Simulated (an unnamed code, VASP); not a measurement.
# Cross-check of AlAs between VASP and the unnamed code, part 2 of 2

Aim: how closely do two programs agree when they are given the same cell, functional and k mesh? The cell is taken from a series of runs on this material, whose earlier steps may have relaxed, scaled, displaced or heated it; both programs get it as it stands.

VASP 6.6.1 and the unnamed code.

So far: Set-up; VASP: zone-centre phonons, PBEsol.

**3. The unnamed code: zone-centre phonons, PBEsol**

Level of this step: the unnamed code beside VASP: Kohn-Sham DFT, plane waves, PBEsol (unnamed code).

The unnamed code runs on its default PAW (the set named soft_2) files.

The same cell, functional and mesh now go to the unnamed code, which takes its cutoff from its data sets.

File input.yaml:

```yaml
crystal:
  lattice:
    - [0.0, 2.8304, 2.8304]
    - [2.8304, 0.0, 2.8304]
    - [2.8304, 2.8304, 0.0]
  atoms:
    - { symbol: Al, position: [0.0, 0.0, 0.0] }
    - { symbol: As, position: [0.75, 0.75, 0.75] }
kpoints:
  mp_grid: { grid: [8, 8, 8] }
hamiltonian:
  xc: pbesol
scf:
  occupations: { method: fixed }
output:
  eigenvalues: true
phonons:
  method: dfpt
  dielectric: true
  rigid_motions: translations
```

Started as:

```sh
$ dft run input.yaml --threads 4 --pin off --max-ram 9216MiB --backend cpu --events-out ev --progress --plain --runs-dir out
```

Numbers of over 12 decimals in the logs are rounded to 6 here.

What it wrote:

```text
Engine: dft, x86_64-unknown-linux-gnu
Pseudopotentials: kind: paw
Pseudopotential: Al, paw, valence charge 3, recommended cutoff 420 eV (normal), Al.paw
Pseudopotential: As, paw, valence charge 15, recommended cutoff 420 eV (normal), As.paw
Functional definition: PBEsol
  exchange = pbesol_x
  correlation = pbesol_c
Crystal: 2 atoms, lattice volume = 45.350 Å³
Basis set: ecut = 420 eV, 893 PW (Γ), exchange–correlation on 54×54×54 points (8 copies of the dense FFT grid, shifted against one another)
Bands: 13, of which v1, the nominal top of the filled ones, is band 9 counted from 1 (8 counted from 0)
Symmetry: 24 space group operations
k-points: 95 of 512 (irreducible under 4 space group operations, time reversal used)
Non-local potential: Al, projectors of the file, l = 0: 2, l = 1: 2, l = 2: 1
Non-local potential: As, projectors of the file, l = 0: 2, l = 1: 2, l = 2: 3, l = 3: 1
PAW form: soft (Blöchl's): semilocal exchange-correlation on the pseudo side does not see the compensation charge
PAW frozen core: Al, regenerated for the run's functional, and the local potential with it (the file was generated under x = pbe(κ = 0.804, μ = 0.219515), c = pbe(β = 0.066725))
PAW frozen core: As, regenerated for the run's functional, and the local potential with it (the file was generated under x = pbe(κ = 0.804, μ = 0.219515), c = pbe(β = 0.066725))
PAW one-centre angular grid: Al, 110 points (default); XC on 64 Gauss nodes
PAW one-centre angular grid: As, 590 points (default); XC on 64 Gauss nodes
Initial density: superposition of atomic densities (neutral atoms: chi_scale 0, normalization atom), corrected by the library's trained network
Initial wavefunctions: pseudopotential atomic-orbital guess
Functional: x = pbesol(κ = 0.804, μ = 0.123457), c = pbesol(β = 0.046)
SCF iter   1: F=—  HF=-5338.443349 eV  |F-HF|=—  |Δ(HF+E_count)|=         —  Δρ=2.71e-3  dr2=5.85e-3  ethr=1.77e-3  ⟨swp⟩=4.9  Hψ=6400  notcnv=0  defer=173
preconditioner: auto → none  [insulator: Δε(μ)=1.292 eV  Ē_g=9.858 eV  n_scr=14 (ndim 8)  ℏωp=15.6 eV  f_vac=0.006  ε∞_Penn≈3.5]
SCF iter   2: F=—  HF=-5338.441544 eV  |F-HF|=—  |Δ(HF+E_count)|=   1.81e-3  Δρ=1.10e-3  dr2=5.57e-4  ethr=3.25e-5  ⟨swp⟩=2.8  Hψ=2568  notcnv=0  defer=180
SCF iter   3: F=—  HF=-5338.441542 eV  |F-HF|=—  |Δ(HF+E_count)|=   2.08e-6  Δρ=3.50e-4  dr2=5.23e-5  ethr=3.09e-6  ⟨swp⟩=3.0  Hψ=1775  notcnv=0  defer=180
SCF iter   4: F=—  HF=-5338.441550 eV  |F-HF|=—  |Δ(HF+E_count)|=   8.42e-6  Δρ=8.05e-5  dr2=1.62e-6  ethr=2.91e-7  ⟨swp⟩=2.6  Hψ=1905  notcnv=0
SCF iter   5: F=—  HF=-5338.441551 eV  |F-HF|=—  |Δ(HF+E_count)|=   8.05e-7  Δρ=1.04e-5  dr2=2.78e-8  ethr=9.00e-9  ⟨swp⟩=2.0  Hψ=2049  notcnv=0
SCF iter   6: F=—  HF=-5338.441551 eV  |F-HF|=—  |Δ(HF+E_count)|=   9.33e-8  Δρ=3.15e-6  dr2=2.99e-9  ethr=1.54e-10  ⟨swp⟩=2.0  Hψ=2090  notcnv=0
SCF iter   7: F=—  HF=-5338.441551 eV  |F-HF|=—  |Δ(HF+E_count)|=   1.45e-9  Δρ=7.10e-7  dr2=2.26e-10  ethr=1.66e-11  ⟨swp⟩=2.0  Hψ=2090  notcnv=0
SCF iter   8: F=-5338.441551 eV  HF=-5338.441551 eV  |F-HF|=6.73e-11  |Δ(HF+E_count)|=  3.34e-10  Δρ=2.21e-7  dr2=1.53e-11  ethr=1.00e-12  ⟨swp⟩=7.3  Hψ=7028  notcnv=0
SCF 1 converged in 8 iterations: F = -5338.441551 eV  dr2 = 1.53e-11
  greatest PAW one-centre occupation: 0.999 electrons in one spin orbital (limit 2), on the As atom at site 1 (counted from 0), in its partial waves of l = 2
DFPT response loops at Γ: preconditioner auto → none (the input reference at scf.mixing.eps_inf says where Resta's filter doesn't serve); β = 0.50; Broyden in place of MSR1
── the response to a field inside a basis, on 10×10×10 k-points: an SCF that follows is theirs, and a resumed run solves both again ──
Bands: 10, of which v1, the nominal top of the filled ones, is band 9 counted from 1 (8 counted from 0)
k-points: 110
Initial density: handed on by an earlier stage of this run
Initial wavefunctions: pseudopotential atomic-orbital guess (no wavefunctions were taken with the density)
Eigensolver: Dense (110 Hₖ)
SCF iter   1: F=—  HF=-5338.441349 eV  |F-HF|=—  |Δ(HF+E_count)|=         —  Δρ=9.47e-5  dr2=4.00e-6  ethr=1.00e-1
preconditioner: auto → none  [insulator: Δε(μ)=1.459 eV  Ē_g=7.655 eV  n_scr=14 (ndim 8)  ℏωp=15.6 eV  f_vac=0.001  ε∞_Penn≈5.2]
SCF iter   2: F=—  HF=-5338.441348 eV  |F-HF|=—  |Δ(HF+E_count)|=   9.76e-7  Δρ=4.62e-5  dr2=6.00e-7  ethr=2.22e-8
SCF iter   3: F=-5338.441348 eV  HF=-5338.441348 eV  |F-HF|=1.86e-8  |Δ(HF+E_count)|=   1.20e-7  Δρ=1.76e-5  dr2=9.48e-8  ethr=3.33e-9
SCF 1 converged in 3 iterations: F = -5338.441348 eV  dr2 = 9.48e-8
DFPT response loops at Γ: mixed as the last ones told, above
WARN: field response: ε∞ stands inside a basis, on 10×10×10 points; the force constants stand on the 8×8×8 k-mesh, whose period is 11.22 times the interband length at k = (0.0000, 0.0000, 0.0000), direct gap 1.962 eV, under 14: take them and everything formed from them as unconverged, and compare with a denser kpoints.mp_grid
SCF converged after 8 iterations
Free energy (F): -5338.441551 eV
Harris-Foulkes:  -5338.441551 eV  (|F-HF|=6.73e-11)
Internal energy: -5338.441551 eV  (E = F + TS)
E sigma→0 (E₀):  -5338.441551 eV
Fermi energy:    6.272941 eV
--- Per-component energies (eV) ---
  E_band       = -268.510696
  E_kinetic    = 126.748473
  E_local      = -2115.993522  (includes V_loc(G=0)·N_el)
  E_nonlocal   = -657.627268
  E_hartree    = 1130.068612
  E_xc         = -118.031821
  E_vxc        = -108.399825  (∫ρ·V_xc dr)
  E_paw        = -2248.255539  (= ΣΔE_a)
  E_vpaw       = 226.624458  (= ΣTr[D̂ρ^β])
  E_aug_tail   = 0.000005  (compensation charges beyond the density's cutoff)
  E_ewald      = -1456.336059
  E_core_change = 0.985568  (= ΣΔE_core)
  E_smearing   = -0.000000  (= −TS)
  E_closure    = -0.000000  (closes the sum)
  Σ components = -5338.441551   (vs F -5338.441551, Δ=0.00e0)
--- Band table (eV; the first three rows and the last of 95) ---
  k-point 0: bands = [... 5 lower, -5.6147, 6.2729, 6.2729, 6.2729, 8.2351, 10.5471, 10.5471, 10.5471]
  k-point 1: bands = [... 5 lower, -5.4617, 4.8298, 6.1121, 6.1121, 9.0026, 10.8288, 10.8288, 10.9301]
  k-point 2: bands = [... 5 lower, -5.0369, 2.8684, 5.7950, 5.7950, 8.8302, 11.1628, 11.1628, 12.6488]
  k-point 94: bands = [... 5 lower, -3.6140, 1.1941, 3.0667, 3.4244, 10.5089, 11.8963, 11.9245, 12.2571]
--- Phonons (Γ-DFPT): 2 representative perturbations + reference, on 95 of 512 k-points (Σ response iterations 6) ---
  k mesh reduced under 4 symmetry operations, with k and −k counted as one. Each operation leaves every solved perturbation unchanged. A smaller set is not considered because the run solves the response to a homogeneous field
  ASR residual: 2.188e-4 → 0.000e0 eV/Å²; symmetrization residual: 2.153e-6 eV/Å²
  ASR residual per site (eV/Å²): 3.70e-5 2.19e-4
  Γ frequencies (cm⁻¹): 0.00 0.00 0.00 356.03 356.03 356.03
  ε∞ (high-frequency dielectric tensor):
        9.473553     0.000000     0.000000
        0.000000     9.473553     0.000000
        0.000000     0.000000     9.473553
  ε⁰ (static dielectric tensor: ions relaxed, cell fixed):
       11.469484     0.000000     0.000000
        0.000000    11.469484     0.000000
        0.000000     0.000000    11.469484
  ε⁰ − ε∞ (ionic part):
        1.995931    -0.000000     0.000000
       -0.000000     1.995931     0.000000
        0.000000     0.000000     1.995931
  softest optical mode at Γ: 356.03 cm⁻¹; the repairs (sum rule, projections) moved no ω² at Γ by more than (0.96 cm⁻¹)²
  Born effective charges Z* (e; rows j = field, columns β = displacement):
    site 0:
         2.15072   -0.00000   -0.00000
         0.00000    2.15072    0.00000
         0.00000    0.00000    2.15072
    site 1:
        -2.15072    0.00000    0.00000
        -0.00000   -2.15072   -0.00000
        -0.00000   -0.00000   -2.15072
  Z* charge neutrality: 3.326e-6 e pre-enforcement
  solved inside a basis spanned on kpoints, on 10×10×10 k-points transformed towards the longest dipole: ε∞ is read to err by 2.7e-2, Z* by 1.6e-2 e (field_mesh: kpoints solves on kpoints); Z* is corrected for what the basis lacks
  optical modes at Γ without the LO–TO term, one row a degenerate level:
      ω (cm⁻¹)  modes    IR ((D/Å)²/amu)
        356.03      3            16.1385
  optical modes at Γ + LO–TO along q̂ = [1.0000, 0.0000, 0.0000]:
      ω (cm⁻¹)  modes    IR ((D/Å)²/amu)
        356.03      2            10.7590
        391.75      1             5.3795
  optical modes at Γ + LO–TO along q̂ = [0.0000, 1.0000, 0.0000]:
      ω (cm⁻¹)  modes    IR ((D/Å)²/amu)
        356.03      2            10.7590
        391.75      1             5.3795
  optical modes at Γ + LO–TO along q̂ = [0.0000, 0.0000, 1.0000]:
      ω (cm⁻¹)  modes    IR ((D/Å)²/amu)
        356.03      2            10.7590
        391.75      1             5.3795
```

It took 10 s on 4 threads of Intel Xeon Platinum 8488C (Sapphire Rapids), shared host; peak memory 0.62 GiB.

Reading the cycles: dr2 is the Hartree energy of the density residual (eV), the measure of convergence; HF is the Harris–Foulkes estimate of the energy, which meets the free energy F at convergence.

**4. Differences**

Known differences besides the potentials themselves: fixed occupations in the unnamed code, narrow Gaussian smearing in VASP; VASP's response is taken on the typed mesh, the unnamed code refines its own for the field response alone; the data sets hold 18 valence electrons in the unnamed code (on its default PAW (the set named soft_2) files) and 8 in VASP; the cutoff is 420 eV in the unnamed code and 500 eV in VASP; the unnamed code makes its cores anew for this functional, VASP keeps those of its PBE data sets. Total energies have different zeros and are not compared.

Compared:

```
                                     quantity  unnamed  VASP  difference
                                        ε∞ xx    9.47  10.02     -5.43 %
                                        ε∞ yy    9.47  10.02     -5.43 %
                                        ε∞ zz    9.47  10.02     -5.43 %
Born charge of Al1 (mean of the diagonal) (e)    2.15   2.16       -0.01
Born charge of As2 (mean of the diagonal) (e)   -2.15  -2.16       +0.01
                   optical mode 1 to 3 (cm⁻¹)   356.0  358.0     -0.54 %
```

Modes are paired by rising frequency, not by their patterns, so a pair may set unlike modes beside each other; they are those without the splitting of longitudinal modes.

**5. Further runs**

Further runs change the set-up of one program: the unnamed code's method, potentials or start, or VASP's data sets, cutoff or form of LDA. The table gives the unnamed code less VASP for each quantity, since a change that brings one quantity closer may part another.

```
                                                       run  ε∞ xx (%)  ε∞ yy (%)  ε∞ zz (%)  optical mode 1 to 3 (%)  Born charge of Al1 (mean of the diagonal) (e)  Born charge of As2 (mean of the diagonal) (e)
                                                  as above       -5.4       -5.4       -5.4                    -0.54                                         -0.011                                          0.011
VASP with the data sets Al and As_d and a cutoff of 600 eV       -5.2       -5.2       -5.2                    0.078                                         -0.022                                          0.022
```

**6. Outcome**

```json
{
 "difference in ε∞ xx (zone-centre phonons, PBEsol)": "-5.4 %"
}
```

**Reading.** The difference in ε∞ xx is -5.4 % (zone-centre phonons, PBEsol), beyond the 5 % picked in this series as the mark of a large difference. The data sets hold unlike numbers of valence electrons (18 in the unnamed code and 8 in VASP), so part of the differences may come from the potentials. Zone-centre phonons, PBEsol, VASP with the data sets Al and As_d and a cutoff of 600 eV: the difference in optical mode 1 to 3 goes from -0.54 to 0.078 %; the difference in Born charge of Al1 (mean of the diagonal) goes from -0.011 to -0.022 e; the difference in Born charge of As2 (mean of the diagonal) goes from 0.011 to 0.022 e. Such differences can come from data sets, numerical settings and the points named under the comparisons, not from the functional's error against experiment.

**Rerun: too coarse a k mesh for the dielectric tensor**

The main run discussed here is shown in an earlier part, not in this one.

The dielectric tensor of VASP's phonon run of AlAs at PBEsol with ENCUT = 500 comes from a 8×8×8 mesh. It converges far more slowly with the k mesh than the energy does, because the transitions with the least energy weigh most and often lie in a small part of the zone. VASP doesn't warn of that, so only denser meshes can show it.

The rerun has a denser mesh (without the modes, to save time). Changes to INCAR:

```diff
-IBRION = 8
-KPAR = 2
+KPAR = 8
```

KPOINTS:

```
Automatic mesh
0
Gamma
16 16 16
0 0 0
```

KPAR shares the k points among the ranks. The runs side by side:

| run | k mesh | ε∞ xx | Born charge xx of the first Al (e) | Born charge xx of the first As (e) |
| --- | --- | --- | --- | --- |
| first run | 8×8×8 | 10.017 | 2.162 | -2.162 |
| the same again | 8×8×8 | 10.017 | 2.162 | -2.162 |
| test | 12×12×12 | 9.527 | 2.135 | -2.135 |
| rerun | 16×16×16 | 9.479 | 2.133 | -2.133 |

The last two rows agree within 0.049 in ε∞ and 0.002 e, so these results are converged in this setting to about that. The first run was on 2 MPI ranks of Intel Xeon Platinum 8259CL at 2.50GHz (Skylake/Cascade Lake), shared host. The new runs used another build of VASP 6.6.1, on 8 MPI ranks of AMD EPYC (Zen 3) in a virtual machine, shared host.

The same test was made on these other runs of the study:

| run | quantity | first | rerun |
| --- | --- | --- | --- |
| PBEsol phonon run, Al + As_d, rerun on 16×16×16 | ε∞ xx | 9.995 | 9.460 |

ε∞ xx goes from 10.017 to 9.479 (-5.4 %). These values supersede the first ones. Other numbers and conclusions that rest on the first run may be off too.

Beside the unnamed code, whose run is unchanged and keeps its own mesh (differences are the unnamed code less VASP):

| quantity | unnamed code | VASP, first | VASP, rerun | difference, first | difference, rerun |
| --- | --- | --- | --- | --- | --- |
| ε∞ xx, PBEsol phonon run, Al + As | 9.474 | 10.017 | 9.479 | -0.544 | -0.006 |
| mean Born charge of the first Al (e), PBEsol phonon run, Al + As | 2.151 | 2.162 | 2.133 | -0.011 | +0.018 |
| mean Born charge of the first As (e), PBEsol phonon run, Al + As | -2.151 | -2.162 | -2.133 | +0.011 | -0.018 |

The rerun lies closer to the unnamed code in some rows, and farther from it in others.

[Lines on the potential files, build, host, timing and source positions are cut from VASP's logs without a mark.]

[Logs are printed without paths, hosts, clocks, repeated set-up lines and the standing remarks that a program may print on its own settings, such as how far it seeks lower states.]

[Hosts, paths, dates, database ids (printed as entryN), source tags and the programs' standing remarks are cut or masked in the printed files.]

[VASP runs that did not converge can be left out without a line of their own.]
